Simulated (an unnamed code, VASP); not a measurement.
# Rb2CoAgF6: VASP beside the unnamed code

Wanted: the spread between two codes on one cell, functional and k mesh. The cell is taken from a series of runs on this material, whose earlier steps may have relaxed, scaled, displaced or heated it; both programs get it as it stands.

Method: plane waves, with VASP 6.6.1 beside it; PBE0 form with 90 % exact exchange, in the unnamed code.

In doubt: one-shot GW on d or f shells is unsure (step 3), so the values of those runs are not to be relied on.

## 1. Set-up

Symmetry: Fm-3m, No. 225, cubic system. Conventional cell: a = 8.604 Å, b = 8.604 Å, c = 8.604 Å, α = 90.00°, β = 90.00°, γ = 90.00°. Nearest to Rb lie 12 F at 3.05 Å. Nearest to Co lie 6 F at 1.90 Å. Ag has 6 F at 2.41 Å nearest. Nearest to F lie 1 Co at 1.90 Å and 1 Ag at 2.41 Å and 4 Rb at 3.05 Å. Farther neighbours and most contacts between anions are not listed.

Structure file:

```xyz
10
Lattice="0.0000 4.3018 4.3018 4.3018 0.0000 4.3018 4.3018 4.3018 0.0000" Properties=species:S:1:pos:R:3 pbc="T T T"
Rb    2.1509    2.1509    2.1509
Rb    6.4527    6.4527    6.4527
Co    0.0000    0.0000    0.0000
Ag    4.3018    4.3018    4.3018
F     4.3018    4.3018    1.8958
F     6.7079    4.3018    4.3018
F     4.3018    4.3018    6.7079
F     4.3018    1.8958    4.3018
F     4.3018    6.7079    4.3018
F     1.8958    4.3018    4.3018
```

## 2. VASP: G0W0 gap, PBE0 form with 90 % exact exchange

Quasiparticle shifts depend on high empty states and on the cores, so they are the hardest test of two PAW sets.

Lines of VASP's logs that name or quote its potential files are left out.

The run reads the wave functions of an earlier VASP run, which isn't shown here.

File INCAR:

```
SYSTEM = Rb2CoAgF6
PREC = Accurate
ENCUT = 520
ISMEAR = 0
SIGMA = 0.01
LREAL = .FALSE.
LHFCALC = .TRUE.
AEXX = 0.25
GGA = PE
LASPH = .TRUE.
NBANDS = 712
PRECFOCK = Fast
ALGO = EVGW0
NELMGW = 1
ENCUTGW = 150
NOMEGA = 64
NBANDSGW = 56
LWAVE = .FALSE.
LCHARG = .FALSE.
```

File POSCAR:

```
Rb2CoAgF6
1.0
    0.0000000000      4.3018226235      4.3018226235
    4.3018226235      0.0000000000      4.3018226235
    4.3018226235      4.3018226235      0.0000000000
Rb Co Ag F
2 1 1 6
Direct
    0.2500000000      0.2500000000      0.2500000000
    0.7500000000      0.7500000000      0.7500000000
    0.0000000000      0.0000000000      0.0000000000
    0.5000000000      0.5000000000      0.5000000000
    0.2203460000      0.2203460000      0.7796540000
    0.2203460000      0.7796540000      0.7796540000
    0.7796540000      0.7796540000      0.2203460000
    0.2203460000      0.7796540000      0.2203460000
    0.7796540000      0.2203460000      0.7796540000
    0.7796540000      0.2203460000      0.2203460000
```

File KPOINTS:

```
Automatic mesh
0
Gamma
2 2 2
0 0 0
```

Potentials, in the order of the species: Rb_sv_GW, Co_sv_GW, Ag_sv_GW and F_GW (PBE family, release 64).

Run with:

```bash
> export OMP_NUM_THREADS=3
> mpirun -np 1 vasp_std
```

Numbers of over 12 decimals in the logs are rounded to 6 here.

What it wrote:

```text
[banner, memory and clock lines left out]
running    1 mpi-ranks, on    1 nodes
 distrk:  each k-point on    1 cores,    1 groups
 distr:  one band on    1 cores,    1 groups
 Offloading initialized ...    1 GPUs detected
 POSCAR found type information on POSCAR RbCoAgF
 POSCAR found :  4 types and      10 ions
|                                                                             |
|           W    W    AA    RRRRR   N    N  II  N    N   GGGG   !!!           |
|           W    W   A  A   R    R  NN   N  II  NN   N  G    G  !!!           |
|           W    W  A    A  R    R  N N  N  II  N N  N  G       !!!           |
|           W WW W  AAAAAA  RRRRR   N  N N  II  N  N N  G  GGG   !            |
|           WW  WW  A    A  R   R   N   NN  II  N   NN  G    G                |
|           W    W  A    A  R    R  N    N  II  N    N   GGGG   !!!           |
|                                                                             |
|     The default for ENCUTGWSOFT is different in this version of VASP.       |
|     please manually set ENCUTGWSOFT =150 in the INCAR file.                 |
|                                                                             |

 LDA part: xc-table for (Slater+PW92), standard interpolation
 found WAVECAR, reading the header
 POSCAR, INCAR and KPOINTS ok, starting setup
 FFT: planning ... GRIDC
 FFT: planning ... GRID_SOFT
 FFT: planning ... GRID
 reading WAVECAR
 the WAVECAR file was read successfully
 initial charge from wavefunction

 The Fermi energy was updated, please check that it is located mid-gap
 values below the HOMO (VB) or above the LUMO (CB) will cause erroneous energies
 E-fermi :   1.4058

 calculate exact exchange contribution
 the WAVEDER file was read successfully
energies w=
    0.000    0.000    1.847    0.000    3.690    0.000    5.525    0.000
    7.350    0.000    9.161    0.000   10.956    0.000   12.732    0.000
   14.488    0.000   16.223    0.000   17.935    0.000   19.625    0.000
   21.294    0.000   22.940    0.000   24.567    0.000   26.174    0.000
   27.764    0.000   29.338    0.000   30.899    0.000   32.448    0.000
   33.989    0.000   35.523    0.000   37.055    0.000   38.585    0.000
   40.118    0.000   41.657    0.000   43.206    0.000   44.767    0.000
   46.345    0.000   47.943    0.000   49.566    0.000   51.219    0.000
   52.907    0.000   54.635    0.000   56.410    0.000   58.237    0.000
   60.124    0.000   62.079    0.000   64.111    0.000   66.230    0.000
   68.448    0.000   70.777    0.000   73.233    0.000   75.831    0.000
   78.592    0.000   81.539    0.000   84.697    0.000   88.099    0.000
   91.781    0.000   95.788    0.000  100.174    0.000  105.003    0.000
  110.356    0.000  116.332    0.000  123.056    0.000  130.686    0.000
  139.430    0.000  149.556    0.000  161.429    0.000  175.548    0.000
  192.619    0.000  213.669    0.000  240.261    0.000  274.887    0.000
 responsefunction array rank=     652
 LDA part: xc-table for (Slater+PW92), standard interpolation

 allocating  64 responsefunctions rank=   652
 shmem allocating  64 responsefunctions rank=   652
 response function shared by NCSHMEM nodes    1
 Doing            64  frequencies on each core in blocks of            64
NQ=   1    0.0000    0.0000    0.0000,
|.........|.........|.........|.........|.........|.........|.........|.........
 performed        749000 updates of chi_q(r,r)
 total number of BLAS operations       2493.43 Gflops
NQ=   2    0.5000    0.0000    0.0000,
|.........|.........|.........|.........|.........|.........|.........|.........
 performed       1896000 updates of chi_q(r,r)
 total number of BLAS operations       6397.26 Gflops
NQ=   3    0.5000    0.5000    0.0000,
|.........|.........|.........|.........|.........|.........|.........|.........
 performed       2964000 updates of chi_q(r,r)
 total number of BLAS operations      10029.90 Gflops
 resolving degeneracies of screened two electron integrals

 calculate QP shifts <psi_nk| G(iteration)W_0 |psi_nk>: iteration 1
 entering main loop
```

Hardware: 1 × NVIDIA H100 80GB HBM3 (shared with other runs) with 1 MPI rank × 3 threads of AMD EPYC 7R13 (Zen 3), shared host.

Parts of OUTCAR (step 2):

```text
ion  position               nearest neighbor table
   1  0.250  0.250  0.250-
   2  0.750  0.750  0.750-
   3  0.000  0.000  0.000-   5 1.90   6 1.90   7 1.90   8 1.90   9 1.90  10 1.90
   4  0.500  0.500  0.500-
   5  0.220  0.220  0.780-   3 1.90
   6  0.220  0.780  0.780-   3 1.90
   7  0.780  0.780  0.220-   3 1.90
   8  0.220  0.780  0.220-   3 1.90
   9  0.780  0.220  0.780-   3 1.90
  10  0.780  0.220  0.220-   3 1.90

  LATTYP: Found a face centered cubic cell.
 ALAT       =     8.6036452470

 Subroutine GETGRP returns: Found 48 space group operations
 (whereof 48 operations were pure point group operations)

The static configuration has the point symmetry O_h .

 Found      3 irreducible k-points:

   k-points           NKPTS =      3   k-points in BZ     NKDIM =      8   number of bands    NBANDS=    712

   dimension x,y,z NGX =    48 NGY =   48 NGZ =   48
   dimension x,y,z NGXF=    96 NGYF=   96 NGZF=   96

   ENCUT  =  520.0 eV  38.22 Ry    6.18 a.u.  11.31 11.31 11.31*2*pi/ulx,y,z

   NELECT =      96.0000    total number of electrons

  energy-cutoff  :      520.00
  volume of cell :      159.22
      direct lattice vectors                 reciprocal lattice vectors
     0.000000000  4.301822623  4.301822623    -0.116229804  0.116229804  0.116229804
     4.301822623  0.000000000  4.301822623     0.116229804 -0.116229804  0.116229804
     4.301822623  4.301822623  0.000000000     0.116229804  0.116229804 -0.116229804

 k-points in reciprocal lattice and weights: Automatic mesh
   0.00000000  0.00000000  0.00000000       0.125
   0.50000000  0.00000000  0.00000000       0.500
   0.50000000  0.50000000  0.00000000       0.375

 E-fermi :   1.4058

 QP shifts <psi_nk| G(iteration)W_0 |psi_nk>: iteration 1
 for sc-GW calculations column KS-energies equals QP-energies in previous step
 and V_xc(KS)=  KS-energies - (<T + V_ion + V_H > + <T+V_H+V_ion>^1  + <V_x>^1)
 k-point   1 :       0.0000    0.0000    0.0000
  band No.  KS-energies  QP-energies   sigma(KS)   V_xc(KS)     V^pw_x(r,r')   Z            occupation Imag(sigma)
    ...
     45      -1.4761      -1.8334     -28.3417     -27.8934     -33.2682       0.7969       2.0000       0.4407
     46      -1.4761      -1.8334     -28.3417     -27.8934     -33.2682       0.7969       2.0000       0.4407
     47      -1.2582      -1.8169     -27.4590     -26.7710     -30.8015       0.8120       2.0000       0.3767
     48      -1.2582      -1.8169     -27.4590     -26.7710     -30.8015       0.8120       2.0000       0.3767
     49       4.4849       5.8534     -24.4629     -26.2690     -19.0516       0.7577       0.0000      -0.5052
     50       4.4849       5.8534     -24.4629     -26.2690     -19.0516       0.7577       0.0000      -0.5052
     51       5.5916       6.1241      -9.2449      -9.8529      -5.8348       0.8757       0.0000      -0.2231
     52       9.5548      10.1815      -7.8672      -8.5776      -4.5781       0.8822       0.0000      -0.2335
    ...

 k-point   2 :       0.5000    0.0000    0.0000
  band No.  KS-energies  QP-energies   sigma(KS)   V_xc(KS)     V^pw_x(r,r')   Z            occupation Imag(sigma)
    ...
     45      -1.6856      -2.4200     -26.9876     -26.0857     -30.9157       0.8142       2.0000       0.4046
     46      -1.6856      -2.4200     -26.9876     -26.0857     -30.9157       0.8142       2.0000       0.4046
     47      -0.7973      -1.3615     -27.6318     -26.9417     -31.4919       0.8176       2.0000       0.3631
     48      -0.7973      -1.3615     -27.6318     -26.9417     -31.4919       0.8176       2.0000       0.3631
     49       4.1221       5.4858     -23.6479     -25.4486     -17.8815       0.7573       0.0000      -0.4941
     50       4.1221       5.4858     -23.6479     -25.4486     -17.8815       0.7573       0.0000      -0.4941
     51       6.9509       7.6362     -10.7826     -11.5750      -7.3242       0.8649       0.0000      -0.2587
     52       8.8491       9.4375      -8.5759      -9.2441      -5.3338       0.8807       0.0000      -0.2289
    ...

 k-point   3 :       0.5000    0.5000    0.0000
  band No.  KS-energies  QP-energies   sigma(KS)   V_xc(KS)     V^pw_x(r,r')   Z            occupation Imag(sigma)
    ...
     45      -1.5881      -2.2865     -27.1531     -26.2949     -31.1780       0.8138       2.0000       0.3971
     46      -1.4986      -1.9040     -28.2067     -27.6991     -33.0043       0.7987       2.0000       0.4373
     47      -1.2563      -1.8167     -27.4723     -26.7831     -30.8185       0.8131       2.0000       0.3769
     48      -1.1912      -1.8369     -27.3756     -26.5851     -31.1612       0.8168       2.0000       0.4006
     49       3.6088       4.8509     -21.4042     -23.0022     -15.7925       0.7772       0.0000      -0.4343
     50       4.4881       5.8552     -24.4798     -26.2890     -19.0622       0.7556       0.0000      -0.5060
     51       7.7681       8.6759     -13.4960     -14.5717      -9.5464       0.8439       0.0000      -0.3959
     52       8.9106       9.5491      -8.6575      -9.3835      -5.6773       0.8795       0.0000      -0.2187
    ...
```

This run has no spin polarisation, so a moment on Co, if there is one, isn't seen. The k-mesh is coarse for unscreened exact exchange, which converges slowly with it.

## Correction: the share of exact exchange, and the frequency grid

The two programs did not start from the same functional. The comparison was meant to have 90 % exact exchange, as the headings say and as the unnamed code was given, but the INCAR of VASP's run of step 2 has AEXX = 0.25. That is a valid input, so VASP had no reason to object, and the first comparison says nothing about the programs. The ground state, the empty bands and the GW step all have to be run again with the right share.

The frequency grid is coarse too. With NOMEGA = 64 and the range left to VASP, the grid reaches 275 eV, and near 10 eV its points lie 1.79 eV apart. Unless CSHIFT is set, fewer frequencies also mean a wider broadening of the response, and a wide broadening shifts the quasiparticle levels.

The rerun takes more frequencies, sets the end of the grid's dense part (OMEGAMAX), and fixes CSHIFT so that grid and broadening can be tested one at a time. After a fresh ground state and empty bands, the GW step runs with these changes:

```diff
-AEXX = 0.25
+AEXX = 0.9
-NOMEGA = 64
+NOMEGA = 3072
+MAXMEM = 1400
+OMEGAMAX = 30
+CSHIFT = 0.2
```

MAXMEM only caps each rank's memory. Started by `mpirun -np 8 vasp_std`, it gives these band edges in OUTCAR:

```text
 k-point   2 :       0.5000    0.0000    0.0000
  band No.  KS-energies  QP-energies   sigma(KS)   V_xc(KS)     V^pw_x(r,r')   Z            occupation Imag(sigma)
    ...
     48      -5.6912      -2.2904     -29.0696     -32.8309     -32.0195       0.9042       2.0000       0.0021
    ...
 k-point   3 :       0.5000    0.5000    0.0000
  band No.  KS-energies  QP-energies   sigma(KS)   V_xc(KS)     V^pw_x(r,r')   Z            occupation Imag(sigma)
    ...
     49       7.8908       5.9653     -16.7261     -14.5668     -12.0114       0.8917       0.0000      -0.0264
```

All runs of the test:

| run | NOMEGA | OMEGAMAX (eV) | CSHIFT (eV) | spacing near 10 eV (eV) | gap (eV) |
| --- | --- | --- | --- | --- | --- |
| first run | 64 | default | default | 1.79 | 6.212 |
| with AEXX mended | 64 | default | default | 2.68 | 8.308 |
| test | 768 | 30 | 0.4 | 0.07 | 8.257 |
| test | 768 | 30 | 0.2 | 0.07 | 8.226 |
| test | 1536 | 30 | 0.2 | 0.04 | 8.241 |
| rerun | 3072 | 30 | 0.2 | 0.02 | 8.256 |

Doubling the grid from 1536 to 3072 points moves the gap by 15 meV. Halving the broadening from 0.4 to 0.2 eV moves it by 31 meV. So the frequency integration is still uncertain by about 0.04 eV. The first run was on 1 × NVIDIA H100 80GB HBM3 (shared with other runs) with 1 MPI rank × 3 threads of AMD EPYC 7R13 (Zen 3), shared host. The new runs used another build of VASP 6.6.1, on 8 MPI ranks of AMD EPYC (Zen 3) in a virtual machine, shared host.

The quasiparticle gap on this mesh is 8.26 eV, not 6.21 eV: the first set-up put it 2.04 eV (25 %) too low. The smallest direct gap goes from 6.53 to 8.59 eV. Convergence in the bands, the response cutoff and the k mesh is a separate matter, which this test doesn't settle.

[end of part 1 of 2]

[Lines on the potential files, build, host, timing and source positions are cut from VASP's logs without a mark.]

[Logs are printed without paths, hosts, clocks, repeated set-up lines and the standing remarks that a program may print on its own settings, such as how far it seeks lower states.]

[Hosts, paths, dates, database ids (printed as entryN), source tags and the programs' standing remarks are cut or masked in the printed files.]

[VASP runs that did not converge can be left out without a line of their own.]
